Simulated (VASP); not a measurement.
# Gd3InN (Pm-3m) in VASP: single point with PBEsol+U

Aim: the single point of Gd3InN with PBEsol+U.

Program: VASP 6.6.1. These are calculated values, not measurements. Logs are shortened: lines on timing, memory, paths and dates and some standing lists are left out, and cuts for length are marked.

## (1) The cell of the first run

It takes space group Pm-3m (No. 221, cubic). Conventional cell: a = 4.960 Å, b = 4.960 Å, c = 4.960 Å, α = 90.00°, β = 90.00°, γ = 90.00°. Gd (site symmetry 4/mmm) has 2 N at 2.48 Å within 3.3 Å. In (site symmetry m-3m) has 12 Gd at 3.51 Å and 8 N at 4.30 Å within 4.6 Å. N (site symmetry m-3m) has 6 Gd at 2.48 Å within 3.3 Å.

## (2) Single point, PBEsol+U, collinear spin

The input, INCAR:

```
SYSTEM = Gd3InN
  ALGO = Normal
  EDIFF = 1E-7
  ENCUT = 520
  GGA = PS
  ISIF = 2
  ISMEAR = -1
  ISPIN = 2
  LASPH = .TRUE.
  LCHARG = .FALSE.
  LDAU = .TRUE.
  LDAUJ = 0 0 0
  LDAUL = 3 -1 -1
  LDAUPRINT = 1
  LDAUTYPE = 2
  LDAUU = 6 0 0
  LMAXMIX = 6
  LORBIT = 11
  LREAL = .FALSE.
  LWAVE = .FALSE.
  MAGMOM = 7.7 7.7 7.7 -0.12 -0.16
  NBANDS = 48
  NELM = 150
  PREC = Accurate
  SIGMA = 0.1
```

The input, KPOINTS:

```
k-points
0
G
  8 8 8
  0 0 0
```

The input, POSCAR:

```
Gd3InN
1.0
    4.9599540000      0.0000000000      0.0000000000
    0.0000000000      4.9599540000      0.0000000000
    0.0000000000      0.0000000000      4.9599540000
Gd In N
3 1 1
Direct
    0.5000000000      0.5000000000      0.0000000000
    0.0000000000      0.5000000000      0.5000000000
    0.5000000000      0.0000000000      0.5000000000
    0.0000000000      0.0000000000      0.0000000000
    0.5000000000      0.5000000000      0.5000000000
```

Potentials or basis: VASP PAW PBE potentials, release 64 (Gd, In_d, N).

Run with:

```bash
$ cat potpaw_PBE.64/Gd/POTCAR potpaw_PBE.64/In_d/POTCAR potpaw_PBE.64/N/POTCAR > POTCAR
$ mpirun -np 1 vasp_std > vasp.out
```

OUTCAR:

```text
SYSTEM = Gd3InN
   EDIFF = 1E-7
   ENCUT = 520
   GGA = PS
   ISIF = 2
   ISMEAR = -1
   ISPIN = 2
   LASPH = .TRUE.
   LORBIT = 11
   LREAL = .FALSE.
   NELM = 150
   PREC = Accurate

 ion  position               nearest neighbor table
   1  0.500  0.500  0.000-   5 2.48   5 2.48   4 3.51   2 3.51   2 3.51   3 3.51   3 3.51   3 3.51
                             4 3.51   3 3.51   2 3.51   4 3.51   2 3.51   4 3.51
   2  0.000  0.500  0.500-   5 2.48   5 2.48   4 3.51   1 3.51   1 3.51   4 3.51   3 3.51   4 3.51
                             4 3.51   1 3.51   3 3.51   3 3.51   1 3.51   3 3.51
   3  0.500  0.000  0.500-   5 2.48   5 2.48   4 3.51   1 3.51   1 3.51   4 3.51   1 3.51   2 3.51
                             2 3.51   1 3.51   2 3.51   4 3.51   4 3.51   2 3.51
   4  0.000  0.000  0.000-   1 3.51   2 3.51   3 3.51   2 3.51   3 3.51   1 3.51   2 3.51   2 3.51
                             1 3.51   3 3.51   3 3.51   1 3.51
   5  0.500  0.500  0.500-   1 2.48   2 2.48   3 2.48   1 2.48   3 2.48   2 2.48

  LATTYP: Found a simple cubic cell.
 ALAT       =     4.9599540000

  Lattice vectors:

 A1 = (   4.9599540000,   0.0000000000,   0.0000000000)
 A2 = (   0.0000000000,   4.9599540000,   0.0000000000)
 A3 = (   0.0000000000,   0.0000000000,   4.9599540000)

Analysis of symmetry for initial positions (statically):
=====================================================================
 Subroutine PRICEL returns:
 Original cell was already a primitive cell.

 Routine SETGRP: Setting up the symmetry group for a
 simple cubic supercell.

 Subroutine GETGRP returns: Found 48 space group operations
 (whereof 48 operations were pure point group operations)
 out of a pool of 48 trial point group operations.

The static configuration has the point symmetry O_h .

Analysis of symmetry for dynamics (positions and initial velocities):
=====================================================================
 Subroutine PRICEL returns:
 Original cell was already a primitive cell.

 Routine SETGRP: Setting up the symmetry group for a
 simple cubic supercell.

 Subroutine GETGRP returns: Found 48 space group operations
 (whereof 48 operations were pure point group operations)
 out of a pool of 48 trial point group operations.

The dynamic configuration has the point symmetry O_h .

Analysis of structural, dynamic, and magnetic symmetry:
=====================================================================
 Subroutine PRICEL returns:
 Original cell was already a primitive cell.

 Routine SETGRP: Setting up the symmetry group for a
 simple cubic supercell.

 Subroutine GETGRP returns: Found 48 space group operations
 (whereof 48 operations were pure point group operations)
 out of a pool of 48 trial point group operations.

The overall configuration has the point symmetry O_h .

 Subroutine INISYM returns: Found 48 space group operations
 (whereof 48 operations are pure point group operations),
 and found     1 'primitive' translations

----------------------------------------------------------------------------------------

                                     Primitive cell

  volume of cell :     122.0205

  direct lattice vectors                    reciprocal lattice vectors
     4.959954000  0.000000000  0.000000000     0.201614773  0.000000000  0.000000000
     0.000000000  4.959954000  0.000000000     0.000000000  0.201614773  0.000000000
     0.000000000  0.000000000  4.959954000     0.000000000  0.000000000  0.201614773

  length of vectors
     4.959954000  4.959954000  4.959954000     0.201614773  0.201614773  0.201614773

  position of ions in fractional coordinates (direct lattice)
     0.500000000  0.500000000  0.000000000
     0.000000000  0.500000000  0.500000000
[... 81 lines left out ...]
   ENCUT  =  520.0 eV  38.22 Ry    6.18 a.u.   9.22  9.22  9.22*2*pi/ulx,y,z
   NELM   =    150;   NELMIN=  2; NELMDL= -5     # of ELM steps
   EDIFF  = 0.1E-06   stopping-criterion for ELM
   LREAL  =      F    real-space projection
   EDIFFG = 0.1E-05   stopping-criterion for IOM
   NSW    =      0    number of steps for IOM
   IBRION =     -1    ionic relax: 0-MD 1-quasi-New 2-CG
   NFREE  =      0    steps in history (QN), initial steepest desc. (CG)
   ISIF   =      2    stress and relaxation
   ISYM   =      2    0-nonsym 1-usesym 2-fastsym
   POTIM  = 0.5000    time-step for ionic-motion
   TEBEG  =    0.0;   TEEND  =   0.0 temperature during run
   PSTRESS=    0.0 pullay stress
   NELECT =      72.0000    total number of electrons
   NUPDOWN=      -1.0000    fix difference up-down
   EMIN   =  10.00;   EMAX   =-10.00  energy-range for DOS
   EFERMI =   0.00;   METHOD = LEGACY
   ISMEAR =    -1;   SIGMA  =   0.10  broadening in eV -4-tet -1-fermi 0-gaus
   EFERMI_NEDOS =   21; number of points for ismear=-14 and -15
   IALGO  =     38    algorithm
   IMIX   =      4    mixing-type and parameters
     AMIX     =   0.40;   BMIX     =  1.00
     AMIX_MAG =   1.60;   BMIX_MAG =  1.00
  volume/ion in A,a.u.               =      24.40       164.69
  Fermi-wavevector in a.u.,A,eV,Ry     =   1.373118  2.594818 25.653164  1.885454
  Thomas-Fermi vector in A             =   2.498664
   LORBIT       =     11    0 simple, 1 ext, 2 COOP (PROOUT), +10 PAW based schemes
 LDA+U is selected, type is set to LDAUTYPE =  2
   angular momentum for each species LDAUL =     3   -1   -1
   U (eV)           for each species LDAUU =   6.0  0.0  0.0
   J (eV)           for each species LDAUJ =   0.0  0.0  0.0
   GGA     = PS    functional components
   LHFCALC =     F    Hartree Fock is set to
   AEXX    =    0.0000 exact exchange contribution
   IVDW    =     0    specifies the selected vdW correction
   LEPSILON=     F    determine dielectric tensor
   LRPA    =     F    only Hartree local field effects (RPA)
 spin polarized calculation
  energy-cutoff  :      520.00
  volume of cell :      122.02
 maximum number of plane-waves:      3328
 NGX is ok and might be reduce to    40
   NGX = 19   NGY = 19   NGZ = 19

atom =   1  type =  1  l = 3

 onsite density matrix

spin component  1
[... 103 lines left out ...]
  o =  0.0003  v =  0.0000  0.0000  0.0000  0.0000  0.0000  0.0000  0.0000  0.6124 -0.0000 -0.7906  0.0000 -0.0000  0.0000  0.0000      0.0000  0.0000  0.0000  0.0000  0.0000  0.0000  0.0000  0.0000  0.0000  0.0000  0.0000  0.0000  0.0000  0.0000
  o =  0.0012  v =  0.0000  0.0000  0.0000  0.0000  0.0000  0.0000  0.0000  0.0000  0.0000 -0.0000  0.6977  0.0001 -0.7163 -0.0000      0.0000  0.0000  0.0000  0.0000  0.0000  0.0000  0.0000  0.0000  0.0000  0.0000  0.0000  0.0000  0.0000  0.0000
  o =  0.0012  v =  0.0000  0.0000  0.0000  0.0000  0.0000  0.0000  0.0000  0.0000 -0.0000 -0.0000 -0.0001  0.9936  0.0001 -0.1129      0.0000  0.0000  0.0000  0.0000  0.0000  0.0000  0.0000  0.0000  0.0000  0.0000  0.0000  0.0000  0.0000  0.0000
  o =  0.0018  v =  0.0000  0.0000  0.0000  0.0000  0.0000  0.0000  0.0000 -0.0000 -1.0000  0.0000  0.0000 -0.0000 -0.0000  0.0000      0.0000  0.0000  0.0000  0.0000  0.0000  0.0000  0.0000  0.0000  0.0000  0.0000  0.0000  0.0000  0.0000  0.0000
  o =  0.0043  v =  0.0000  0.0000  0.0000  0.0000  0.0000  0.0000  0.0000 -0.0000  0.0000  0.0000  0.0002  0.1129  0.0002  0.9936      0.0000  0.0000  0.0000  0.0000  0.0000  0.0000  0.0000  0.0000  0.0000  0.0000  0.0000  0.0000  0.0000  0.0000
  o =  0.0043  v =  0.0000  0.0000  0.0000  0.0000  0.0000  0.0000  0.0000  0.0000  0.0000 -0.0000 -0.7163  0.0000 -0.6977  0.0003      0.0000  0.0000  0.0000  0.0000  0.0000  0.0000  0.0000  0.0000  0.0000  0.0000  0.0000  0.0000  0.0000  0.0000
  o =  0.0087  v =  0.0000  0.0000  0.0000  0.0000  0.0000  0.0000  0.0000 -0.7906  0.0000 -0.6124  0.0000  0.0000 -0.0000 -0.0000      0.0000  0.0000  0.0000  0.0000  0.0000  0.0000  0.0000  0.0000  0.0000  0.0000  0.0000  0.0000  0.0000  0.0000
  o =  0.9891  v =  0.6124  0.0000 -0.7906  0.0000 -0.0000 -0.0000 -0.0000  0.0000  0.0000  0.0000  0.0000  0.0000  0.0000  0.0000      0.0000  0.0000  0.0000  0.0000  0.0000  0.0000  0.0000  0.0000  0.0000  0.0000  0.0000  0.0000  0.0000  0.0000
  o =  0.9899  v =  0.0000  0.0000  0.0000 -0.0526 -0.9953  0.0733 -0.0363  0.0000  0.0000  0.0000  0.0000  0.0000  0.0000  0.0000      0.0000  0.0000  0.0000  0.0000  0.0000  0.0000  0.0000  0.0000  0.0000  0.0000  0.0000  0.0000  0.0000  0.0000
  o =  0.9899  v =  0.0000  0.0000  0.0000  0.5808 -0.0901 -0.8090 -0.0033  0.0000  0.0000  0.0000  0.0000  0.0000  0.0000  0.0000      0.0000  0.0000  0.0000  0.0000  0.0000  0.0000  0.0000  0.0000  0.0000  0.0000  0.0000  0.0000  0.0000  0.0000
  o =  0.9900  v =  0.0000 -1.0000 -0.0000  0.0000 -0.0000 -0.0000  0.0000  0.0000  0.0000  0.0000  0.0000  0.0000  0.0000  0.0000      0.0000  0.0000  0.0000  0.0000  0.0000  0.0000  0.0000  0.0000  0.0000  0.0000  0.0000  0.0000  0.0000  0.0000
  o =  0.9914  v =  0.0000 -0.0000 -0.0000  0.1411  0.0359  0.1013 -0.9842  0.0000  0.0000  0.0000  0.0000  0.0000  0.0000  0.0000      0.0000  0.0000  0.0000  0.0000  0.0000  0.0000  0.0000  0.0000  0.0000  0.0000  0.0000  0.0000  0.0000  0.0000
  o =  0.9914  v =  0.0000 -0.0000  0.0000  0.8000 -0.0063  0.5743  0.1735  0.0000  0.0000  0.0000  0.0000  0.0000  0.0000  0.0000      0.0000  0.0000  0.0000  0.0000  0.0000  0.0000  0.0000  0.0000  0.0000  0.0000  0.0000  0.0000  0.0000  0.0000
  o =  0.9915  v = -0.7906  0.0000 -0.6124  0.0000 -0.0000 -0.0000 -0.0000  0.0000  0.0000  0.0000  0.0000  0.0000  0.0000  0.0000      0.0000  0.0000  0.0000  0.0000  0.0000  0.0000  0.0000  0.0000  0.0000  0.0000  0.0000  0.0000  0.0000  0.0000

 number of electron      71.9999988 magnetization      21.6754806

 Free energy of the ion-electron system (eV)
  ---------------------------------------------------
  ext. energy  EPLUGINS =         0.00000000
  ---------------------------------------------------
  free energy    TOTEN  =       -51.64861185 eV

  energy without entropy =      -51.58348443  energy(sigma->0) =      -51.61604814

 E-fermi :   4.4163     XC(G=0): -10.6524

 val. band max:        4.4013780271   @ k =   0.2500   0.1250   0.0000
 cond. band min:       4.4465664476   @ k =   0.5000   0.2500   0.0000
 fundamental gap:      0.0451884205
 Fermi energy:         4.4163120181

 spin component 1

 k-point     1 :       0.0000    0.0000    0.0000
  band No.  band energies     occupation
      1     -41.0813      1.00000
      2     -40.9906      1.00000
      3     -40.9906      1.00000
      4     -18.7358      1.00000
      5     -18.7358      1.00000
      6     -18.7358      1.00000
[... 2441 lines left out ...]
     47       7.7805      0.00000
     48       7.8042      0.00000

 [... further k-points ...]

------------------------ aborting loop because EDIFF is reached ----------------------------------------

  FORCE on cell =-STRESS in cart. coord.  units (eV):
  Direction    XX          YY          ZZ          XY          YZ          ZX
  --------------------------------------------------------------------------------------
  -------------------------------------------------------------------------------------
  Total       -4.3590912     -4.3590912     -4.3590912     -0.0000000      0.0000000     -0.0000000
  in kB      -57.2365684    -57.2365684    -57.2365684     -0.0000000      0.0000000     -0.0000000
  external PRESSURE =     -57.2365684 kB  Pullay stress =       0.0000000 kB

 VOLUME and BASIS-vectors are now :
 -----------------------------------------------------------------------------
  energy-cutoff  :      520.00
  volume of cell :      122.02
      direct lattice vectors                 reciprocal lattice vectors
     4.959954000  0.000000000  0.000000000     0.201614773  0.000000000  0.000000000
     0.000000000  4.959954000  0.000000000     0.000000000  0.201614773  0.000000000
     0.000000000  0.000000000  4.959954000     0.000000000  0.000000000  0.201614773

 POSITION                                       TOTAL-FORCE (eV/Angst)
 -----------------------------------------------------------------------------------
      2.47998      2.47998      0.00000         0.000000      0.000000      0.000000
      0.00000      2.47998      2.47998         0.000000      0.000000      0.000000
      2.47998      0.00000      2.47998         0.000000      0.000000      0.000000
      0.00000      0.00000      0.00000         0.000000      0.000000      0.000000
      2.47998      2.47998      2.47998         0.000000      0.000000      0.000000
 -----------------------------------------------------------------------------------
    total drift:                               -0.000000     -0.000000     -0.000000

  FREE ENERGIE OF THE ION-ELECTRON SYSTEM (eV)
  ---------------------------------------------------
  free  energy   TOTEN  =       -51.6486118477 eV

  energy  without entropy=      -51.5834844331  energy(sigma->0) =      -51.61604814

 total charge

# of ion       s       p       d       f       tot
--------------------------------------------------
    1        2.038   5.594   0.579   6.949  15.160
    2        2.038   5.594   0.579   6.949  15.160
    3        2.038   5.594   0.579   6.949  15.160
    4        0.853   0.776   9.810   0.000  11.440
    5        1.244   2.363   0.000   0.000   3.607
--------------------------------------------------
tot          8.212  19.920  11.547  20.847  60.525

 magnetization (x)

# of ion       s       p       d       f       tot
--------------------------------------------------
    1       -0.001  -0.073   0.138   6.907   6.970
    2       -0.001  -0.073   0.138   6.907   6.970
    3       -0.001  -0.073   0.138   6.907   6.970
    4       -0.024  -0.065   0.006   0.000  -0.083
    5       -0.011  -0.110   0.000   0.000  -0.121
--------------------------------------------------
tot         -0.038  -0.395   0.419  20.720  20.705
```

Wall time 19 min (1 thread of Intel Xeon Platinum 8488C (Sapphire Rapids), shared host); peak memory 0.51 GiB.

What came out:

* Free energy: -51.6486 eV
* Pressure: -5.7 GPa
* Net moment: 21.68 μB per cell
* Site moments: Gd +6.97; In -0.08; N -0.12 μB
* Valence electrons inside the program's atomic spheres: Gd 15.16; In 11.44; N 3.61

Levels at points of the mesh, in eV from the Fermi level:
Spin up:
| k point | band 44 | band 45 | band 46 | band 47 | band 48 |
| --- | --- | --- | --- | --- | --- |
| (0.00, 0.00, 0.00) | -1.30 | -1.30 | -1.06 | -1.06 | -1.06 |
| (0.50, 0.00, 0.00) | -2.46 | -1.06 | -1.06 | -0.69 | 0.18 |
| (0.50, 0.50, 0.00) | -1.99 | -1.99 | -1.34 | 0.84 | 0.91 |
| (0.50, 0.50, 0.50) | -0.62 | -0.62 | -0.62 | 0.24 | 0.24 |
Spin down:
```
           k point  band 21  band 22  band 23  band 24  band 25  band 26  band 27  band 28  band 29  band 30
(0.00, 0.00, 0.00)    -2.08    -2.08    -0.69    -0.69    -0.26    -0.26    -0.26     0.98     0.98     0.98
(0.50, 0.00, 0.00)    -2.97    -2.39    -2.39    -0.65    -0.65     0.12     0.79     1.83     2.04     2.49
(0.50, 0.50, 0.00)    -4.35    -2.71    -1.71    -1.71    -1.05     1.52     1.60     1.60     1.63     1.63
(0.50, 0.50, 0.50)    -4.60    -4.60    -0.37    -0.37    -0.37     0.84     0.84     0.84     2.02     2.02
```

Eigenvalues of the final occupation matrices:
| site | spin | trace | eigenvalues |
| --- | --- | --- | --- |
| site 1 f | 1 | 6.93 | 0.99 0.99 0.99 0.99 0.99 0.99 0.99 |
| site 1 f | 2 | 0.02 | 0.00 0.00 0.00 0.00 0.00 0.00 0.01 |
| site 2 f | 1 | 6.93 | 0.99 0.99 0.99 0.99 0.99 0.99 0.99 |
| site 2 f | 2 | 0.02 | 0.00 0.00 0.00 0.00 0.00 0.00 0.01 |
| site 3 f | 1 | 6.93 | 0.99 0.99 0.99 0.99 0.99 0.99 0.99 |
| site 3 f | 2 | 0.02 | 0.00 0.00 0.00 0.00 0.00 0.00 0.01 |

Caveat: the highest band isn't always empty, so the run may have too few bands; the cell stands under tension; the PAW data sets were made with another functional, which shifts forces and pressure a little; spin-orbit coupling is left out, which moves the levels of the heavy elements.

Refining the calculation:

The output of the VASP run above holds a warning:

```
Your highest band is occupied at some k-points! Unless you are
performing a calculation for an insulator or semiconductor, without
unoccupied bands, you have included TOO FEW BANDS!! Please increase
the parameter NBANDS in file INCAR to ensure that the highest band
is unoccupied at all k-points. It is always recommended to include
a few unoccupied bands to accelerate the convergence of
molecular-dynamics runs (even for insulators or semiconductors),
since the presence of unoccupied bands improves wavefunction
prediction and helps to suppress 'band-crossings'.
```

With 48 bands the highest one wasn't always empty. A run without an empty band can't tell whether further states should be occupied, and if they should, its results are off.

So the calculation was run again with this line in the INCAR, and nothing else changed:

```
NBANDS = 68
```

The warning no longer appears.

|  | first run | second run |
| --- | --- | --- |
| energy per atom, σ → 0 (eV) | -10.3232 | -10.3232 |
| pressure (GPa) | -5.72 | -5.71 |
| size of the cell's net moment (μB) | 21.68 | 21.68 |

Here the values hardly move, which could only be known by checking.

Both runs used VASP 6.6.1, the later one in a build with local bug fixes. The second took 25 min on one core of an Intel Xeon Platinum 8375C, on a shared host.
